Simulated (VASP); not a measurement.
# NaHF2 (R-3m) in VASP: notebook

NaHF2 is run at these levels: r2SCAN; tasks: single point, relaxation of cell and atoms.

Everything below comes from runs of VASP 6.6.1. Logs are shortened: lines on timing, memory, paths and dates and some standing lists are left out, and cuts for length are marked.

## Step 1: The cell of the first run

Symmetry: R-3m, No. 166, trigonal system. Conventional cell: a = 3.426 Å, b = 3.426 Å, c = 13.711 Å, α = 90.00°, β = 90.00°, γ = 120.00°. Na (site symmetry -3m) has 6 F at 2.29 Å and 6 H at 3.02 Å within 3.1 Å. H (site symmetry -3m) has 2 F at 1.14 Å within 1.5 Å. F (site symmetry 3m) has 1 H at 1.14 Å within 1.5 Å.

## Step 2: Single point, r2SCAN

Input file POSCAR:

```
NaHF2
1.0
    1.7131151908      0.9890675166      4.5703930746
   -1.7131151908      0.9890675166      4.5703930746
    0.0000000000     -1.9781350332      4.5703930746
Na H F
1 1 2
Direct
    0.0000000000      0.0000000000      0.0000000000
    0.5000000000      0.5000000000      0.5000000000
    0.5827828629      0.5827828629      0.5827828629
    0.4172171371      0.4172171371      0.4172171371
```

Input file INCAR.step1:

```
SYSTEM = NaHF2
ALGO = Normal
EDIFF = 1E-5
ENCUT = 660
GGA = PE
GGA_COMPAT = .False.
ISMEAR = 0
LASPH = .True.
LCHARG = .False.
LREAL = .False.
LWAVE = .True.
NBANDS = 20
NELM = 120
PREC = Accurate
SIGMA = 0.02
```

Input file INCAR.step2:

```
SYSTEM = NaHF2
ALGO = Normal
EDIFF = 1E-6
ENCUT = 660
GGA_COMPAT = .False.
ISIF = 2
ISMEAR = 0
ISTART = 1
LASPH = .True.
LCHARG = .False.
LMIXTAU = .True.
LREAL = .False.
LWAVE = .False.
METAGGA = R2SCAN
NBANDS = 20
NELM = 120
PREC = Accurate
SIGMA = 0.02
```

Input file KPOINTS:

```
k-points
0
Gamma
  9 9 9
  0 0 0
```

Potentials or basis: VASP PAW PBE potentials, release 64 (Na_sv, H, F).

Command:

```
> cat potpaw_PBE.64/Na_sv/POTCAR potpaw_PBE.64/H/POTCAR potpaw_PBE.64/F/POTCAR > POTCAR
> cp INCAR.step1 INCAR
> mpirun -np 1 vasp_std > vasp.out
> cp INCAR.step2 INCAR
> mpirun -np 1 vasp_std > vasp.out
```

OUTCAR:

```text
SYSTEM = NaHF2
   EDIFF = 1E-6
   ENCUT = 660
   ISIF = 2
   ISMEAR = 0
   ISTART = 1
   LASPH = .True.
   LREAL = .False.
   METAGGA = R2SCAN
   NELM = 120
   PREC = Accurate

 ion  position               nearest neighbor table
   1  0.000  0.000  0.000-
   2  0.500  0.500  0.500-   3 1.14   4 1.14
   3  0.583  0.583  0.583-   2 1.14
   4  0.417  0.417  0.417-   2 1.14

  LATTYP: Found a trigonal (rhomboedric) cell.
 ALAT       =     4.9801115515
 COS(alpha) =     0.7633399312

  Lattice vectors:

 A1 = (   1.7131151908,   0.9890675166,   4.5703930746)
 A2 = (  -1.7131151908,   0.9890675166,   4.5703930746)
 A3 = (   0.0000000000,  -1.9781350332,   4.5703930746)

Analysis of symmetry for initial positions (statically):
=====================================================================
 Subroutine PRICEL returns:
 Original cell was already a primitive cell.

 Routine SETGRP: Setting up the symmetry group for a
 trigonal (rhombohedral) supercell.

 Subroutine GETGRP returns: Found 12 space group operations
 (whereof 12 operations were pure point group operations)
 out of a pool of 12 trial point group operations.

The static configuration has the point symmetry D_3d.

Analysis of symmetry for dynamics (positions and initial velocities):
=====================================================================
 Subroutine PRICEL returns:
 Original cell was already a primitive cell.

 Routine SETGRP: Setting up the symmetry group for a
 trigonal (rhombohedral) supercell.

 Subroutine GETGRP returns: Found 12 space group operations
 (whereof 12 operations were pure point group operations)
 out of a pool of 12 trial point group operations.

The dynamic configuration has the point symmetry D_3d.

 Subroutine INISYM returns: Found 12 space group operations
 (whereof 12 operations are pure point group operations),
 and found     1 'primitive' translations

----------------------------------------------------------------------------------------

                                     Primitive cell

  volume of cell :      46.4641

  direct lattice vectors                    reciprocal lattice vectors
     1.713115191  0.989067517  4.570393075     0.291865954  0.168508887  0.072933187
    -1.713115191  0.989067517  4.570393075    -0.291865954  0.168508887  0.072933187
     0.000000000 -1.978135033  4.570393075     0.000000000 -0.337017775  0.072933187

  length of vectors
     4.980111552  4.980111552  4.980111552     0.344819127  0.344819127  0.344819127

  position of ions in fractional coordinates (direct lattice)
     0.000000000  0.000000000  0.000000000
     0.500000000  0.500000000  0.500000000
     0.582782863  0.582782863  0.582782863
     0.417217137  0.417217137  0.417217137

  ion indices of the primitive-cell ions
   primitive index   ion index
                 1           1
                 2           2
                 3           3
                 4           4

----------------------------------------------------------------------------------------

 KPOINTS: k-points

Automatic generation of k-mesh.
 Grid dimensions read from file:
 generate k-points for:    9    9    9

 Generating k-lattice:

  Cartesian coordinates                     Fractional coordinates (reciprocal lattice)
     0.032429550  0.018723210  0.008103687     0.111111111  0.000000000  0.000000000
    -0.032429550  0.018723210  0.008103687     0.000000000  0.111111111  0.000000000
     0.000000000 -0.037446419  0.008103687     0.000000000  0.000000000  0.111111111

  Length of vectors
     0.038313236  0.038313236  0.038313236

  Shift w.r.t. Gamma in fractional coordinates (k-lattice)
     0.000000000  0.000000000  0.000000000

 Subroutine IBZKPT returns following result:
 ===========================================

 Found     85 irreducible k-points:

 Following reciprocal coordinates:
            Coordinates               Weight
  0.000000  0.000000  0.000000      1.000000
  0.111111 -0.000000  0.000000      6.000000
  0.222222 -0.000000  0.000000      6.000000
  0.333333 -0.000000  0.000000      6.000000
  0.444444 -0.000000  0.000000      6.000000
  0.111111  0.111111  0.000000      6.000000
[... 16 lines left out ...]
 -0.333333  0.333333  0.000000      6.000000
  0.444444  0.444444  0.000000      6.000000
 [... further k-points ...]
   k-points           NKPTS =     85   k-points in BZ     NKDIM =     85   number of bands    NBANDS=     20
   number of dos      NEDOS =    301   number of ions     NIONS =      4
   total plane-waves  NPLWV =  74088
   dimension x,y,z NGX =    42 NGY =   42 NGZ =   42
   dimension x,y,z NGXF=    84 NGYF=   84 NGZF=   84
   ions per type =               1   1   2
   NGX,Y,Z   is equivalent  to a cutoff of  14.02, 14.02, 14.02 a.u.
   NGXF,Y,Z  is equivalent  to a cutoff of  28.04, 28.04, 28.04 a.u.
 SYSTEM =  NaHF2
   PREC   = accura    normal or accurate (medium, high low for compatibility)
   ISTART =      1    job   : 0-new  1-cont  2-samecut
   ICHARG =      0    charge: 1-file 2-atom 10-const
   ISPIN  =      1    spin polarized calculation?
   LNONCOLLINEAR =      F non collinear calculations
   LSORBIT =      F    spin-orbit coupling
   LASPH  =      T    aspherical Exc in radial PAW
   ENCUT  =  660.0 eV  48.51 Ry    6.96 a.u.  10.43 10.43 10.43*2*pi/ulx,y,z
   NELM   =    120;   NELMIN=  2; NELMDL=  0     # of ELM steps
   EDIFF  = 0.1E-05   stopping-criterion for ELM
   LREAL  =      F    real-space projection
   EDIFFG = 0.1E-04   stopping-criterion for IOM
   NSW    =      0    number of steps for IOM
   IBRION =     -1    ionic relax: 0-MD 1-quasi-New 2-CG
   NFREE  =      0    steps in history (QN), initial steepest desc. (CG)
   ISIF   =      2    stress and relaxation
   ISYM   =      2    0-nonsym 1-usesym 2-fastsym
   POTIM  = 0.5000    time-step for ionic-motion
   TEBEG  =    0.0;   TEEND  =   0.0 temperature during run
   PSTRESS=    0.0 pullay stress
   NELECT =      24.0000    total number of electrons
   NUPDOWN=      -1.0000    fix difference up-down
   EMIN   =  10.00;   EMAX   =-10.00  energy-range for DOS
   EFERMI =   0.00;   METHOD = LEGACY
   ISMEAR =     0;   SIGMA  =   0.02  broadening in eV -4-tet -1-fermi 0-gaus
   EFERMI_NEDOS =   21; number of points for ismear=-14 and -15
   IALGO  =     38    algorithm
   IMIX   =      4    mixing-type and parameters
     AMIX     =   0.40;   BMIX     =  1.00
     AMIX_MAG =   1.60;   BMIX_MAG =  1.00
  volume/ion in A,a.u.               =      11.62        78.39
  Fermi-wavevector in a.u.,A,eV,Ry     =   1.313528  2.482209 23.474906  1.725357
  Thomas-Fermi vector in A             =   2.443845
   LORBIT       =      0    0 simple, 1 ext, 2 COOP (PROOUT), +10 PAW based schemes
   METAGGA = R2SCAN    functional components
   LHFCALC =     F    Hartree Fock is set to
   AEXX    =    0.0000 exact exchange contribution
   IVDW    =     0    specifies the selected vdW correction
   LEPSILON=     F    determine dielectric tensor
   LRPA    =     F    only Hartree local field effects (RPA)
 non-spin polarized calculation
 Gauss-broadening in eV      SIGMA  =   0.02
  energy-cutoff  :      660.00
  volume of cell :       46.46
 maximum number of plane-waves:      1804
 NGX is ok and might be reduce to    42
   NGX = 21   NGY = 21   NGZ = 21

 number of electron      24.0000006 magnetization

 Free energy of the ion-electron system (eV)
  ---------------------------------------------------
  ext. energy  EPLUGINS =         0.00000000
  ---------------------------------------------------
  free energy    TOTEN  =       -22.75737645 eV

  energy without entropy =      -22.75737645  energy(sigma->0) =      -22.75737645

 E-fermi :  -4.0021     XC(G=0):  -8.6019

 val. band max:       -4.2310439710   @ k =   0.4444   0.4444   0.4444
 cond. band min:       3.5769267247   @ k =   0.0000   0.0000   0.0000
 fundamental gap:      7.8079706957
 Fermi energy:        -4.0020895190

 k-point     1 :       0.0000    0.0000    0.0000
  band No.  band energies     occupation
      1     -52.6404      2.00000
      2     -25.9235      2.00000
      3     -24.7388      2.00000
      4     -23.0341      2.00000
      5     -23.0341      2.00000
      6     -22.9036      2.00000
[... 12 lines left out ...]
     19      18.7103      0.00000
     20      18.7103      0.00000

 k-point     2 :       0.1111   -0.0000    0.0000
  band No.  band energies     occupation
      1     -52.6398      2.00000
      2     -25.9224      2.00000
      3     -24.7226      2.00000
      4     -23.0370      2.00000
      5     -23.0300      2.00000
      6     -22.9223      2.00000
[... 12 lines left out ...]
     19      17.6780      0.00000
     20      18.4140      0.00000

 k-point     3 :       0.2222   -0.0000    0.0000
  band No.  band energies     occupation
      1     -52.6384      2.00000
      2     -25.9196      2.00000
      3     -24.6797      2.00000
      4     -23.0431      2.00000
      5     -23.0203      2.00000
      6     -22.9642      2.00000
[... 12 lines left out ...]
     19      16.4776      0.00000
     20      17.9389      0.00000

 k-point     4 :       0.3333   -0.0000    0.0000
  band No.  band energies     occupation
      1     -52.6368      2.00000
      2     -25.9163      2.00000
      3     -24.6280      2.00000
      4     -23.0499      2.00000
      5     -23.0418      2.00000
      6     -22.9812      2.00000
[... 12 lines left out ...]
     19      16.5915      0.00000
     20      17.6216      0.00000

 k-point     5 :       0.4444   -0.0000    0.0000
  band No.  band energies     occupation
      1     -52.6357      2.00000
      2     -25.9142      2.00000
      3     -24.5922      2.00000
      4     -23.0773      2.00000
      5     -23.0539      2.00000
      6     -22.9754      2.00000
[... 12 lines left out ...]
     19      16.6217      0.00000
     20      17.4937      0.00000

 k-point     6 :       0.1111    0.1111    0.0000
  band No.  band energies     occupation
      1     -52.6398      2.00000
      2     -25.9195      2.00000
      3     -24.7258      2.00000
      4     -23.0373      2.00000
      5     -23.0305      2.00000
      6     -22.9234      2.00000
[... 12 lines left out ...]
     19      17.3521      0.00000
     20      18.8154      0.00000

 k-point     7 :       0.2222    0.1111    0.0000
  band No.  band energies     occupation
      1     -52.6388      2.00000
      2     -25.9126      2.00000
      3     -24.7044      2.00000
      4     -23.0432      2.00000
      5     -23.0201      2.00000
      6     -22.9504      2.00000
[... 12 lines left out ...]
     19      16.5641      0.00000
     20      17.8314      0.00000
[... 277 lines left out ...]
 k-point    20 :       0.3333    0.3333    0.0000
  band No.  band energies     occupation
      1     -52.6368      2.00000
      2     -25.8426      2.00000
      3     -24.7635      2.00000
      4     -23.0592      2.00000
      5     -23.0498      2.00000
      6     -22.9061      2.00000
[... 12 lines left out ...]
     19      16.6296      0.00000
     20      17.9856      0.00000

 k-point    21 :       0.4444    0.3333    0.0000
  band No.  band energies     occupation
      1     -52.6359      2.00000
      2     -25.8190      2.00000
      3     -24.7806      2.00000
      4     -23.0741      2.00000
      5     -23.0429      2.00000
      6     -22.8969      2.00000
[... 12 lines left out ...]
     19      17.0357      0.00000
     20      17.4111      0.00000

 k-point    22 :      -0.4444    0.3333    0.0000
  band No.  band energies     occupation
      1     -52.6352      2.00000
      2     -25.8179      2.00000
      3     -24.7631      2.00000
      4     -23.0787      2.00000
      5     -23.0341      2.00000
      6     -22.9170      2.00000
[... 12 lines left out ...]
     19      17.1625      0.00000
     20      17.8928      0.00000

 k-point    23 :      -0.3333    0.3333    0.0000
  band No.  band energies     occupation
      1     -52.6350      2.00000
      2     -25.8406      2.00000
      3     -24.7157      2.00000
      4     -23.0774      2.00000
      5     -23.0203      2.00000
      6     -22.9543      2.00000
[... 12 lines left out ...]
     19      16.8515      0.00000
     20      17.6902      0.00000

 k-point    24 :       0.4444    0.4444    0.0000
  band No.  band energies     occupation
      1     -52.6357      2.00000
      2     -25.7886      2.00000
      3     -24.8247      2.00000
      4     -23.0794      2.00000
      5     -23.0538      2.00000
      6     -22.8672      2.00000
[... 12 lines left out ...]
     19      17.0672      0.00000
     20      17.7037      0.00000

 [... further k-points ...]

------------------------ aborting loop because EDIFF is reached ----------------------------------------

  FORCE on cell =-STRESS in cart. coord.  units (eV):
  Direction    XX          YY          ZZ          XY          YZ          ZX
  --------------------------------------------------------------------------------------
  -------------------------------------------------------------------------------------
  Total       -0.7411340     -0.7411340     -0.5394669      0.0000000      0.0000000     -0.0000000
  in kB      -25.5558300    -25.5558300    -18.6019328      0.0000000      0.0000000     -0.0000000
  external PRESSURE =     -23.2378643 kB  Pullay stress =       0.0000000 kB

 VOLUME and BASIS-vectors are now :
 -----------------------------------------------------------------------------
  energy-cutoff  :      660.00
  volume of cell :       46.46
      direct lattice vectors                 reciprocal lattice vectors
     1.713115191  0.989067517  4.570393075     0.291865954  0.168508887  0.072933187
    -1.713115191  0.989067517  4.570393075    -0.291865954  0.168508887  0.072933187
     0.000000000 -1.978135033  4.570393075     0.000000000 -0.337017775  0.072933187

 POSITION                                       TOTAL-FORCE (eV/Angst)
 -----------------------------------------------------------------------------------
      0.00000      0.00000      0.00000        -0.000000     -0.000000      0.000000
      0.00000      0.00000      6.85559         0.000000     -0.000000     -0.000000
      0.00000      0.00000      7.99064        -0.000000      0.000000      0.075378
      0.00000      0.00000      5.72054        -0.000000     -0.000000     -0.075378
 -----------------------------------------------------------------------------------
    total drift:                               -0.000000     -0.000000      0.000000

  FREE ENERGIE OF THE ION-ELECTRON SYSTEM (eV)
  ---------------------------------------------------
  free  energy   TOTEN  =       -22.7573764465 eV

  energy  without entropy=      -22.7573764465  energy(sigma->0) =      -22.75737645
```

It took 5.3 min on 1 thread of Intel Xeon 6975P-C (Granite Rapids), shared host; peak memory 0.33 GiB.

What came out:

```
Free energy            : -22.7574 eV
Largest force          : 0.075 eV/Å
Band gap on the k mesh : 7.81 eV (least direct gap 7.90 eV)
```

Forces on the atoms (eV/Å):
```
Na   0.000  0.000  0.000
H    0.000  0.000  0.000
F    0.000  0.000  0.075
F    0.000  0.000 -0.075
```

Caveat: the cutoff is under 1.25 times the usual one of these potentials, so pressure, stress and relaxed cells hold a basis-set (Pulay) error; the PAW data sets were made with another functional, which shifts forces and pressure a little. A k mesh can miss the band edges.

[end of part 1 of 2]

Refining the calculation:

There is a fault in the input of one of the VASP runs behind these results (NaHF2, r2SCAN, 9×9×9 mesh, Na_sv). ENCUT = 660 eV leaves little margin over the default cutoff (ENMAX) of the Na_sv potential. An incomplete basis shows most in the stress, where it acts as a false pressure (Pulay stress), and so also in a relaxed cell. The usual choice for stresses is about 1.3 times the largest ENMAX.

So the calculation was run again with this line in the INCAR, all else as before:

```
ENCUT = 840
```

|  | first run | second run |
| --- | --- | --- |
| pressure (GPa) | -2.32 | 0.02 |
| gap on the k mesh (eV) | 7.81 | 7.81 |
| largest force on an atom (eV/Å) | 0.075 | 0.067 |

With the change the pressure rises by 2.34 GPa. As far as this setting goes, the second run's values are the better ones. The other settings and the input cell are as before, and weren't tested.

Both runs used VASP 6.6.1, the later one in a build with local bug fixes that don't change this comparison. The second took 14 min on one core of an Intel Xeon Platinum 8375C, on a shared host.
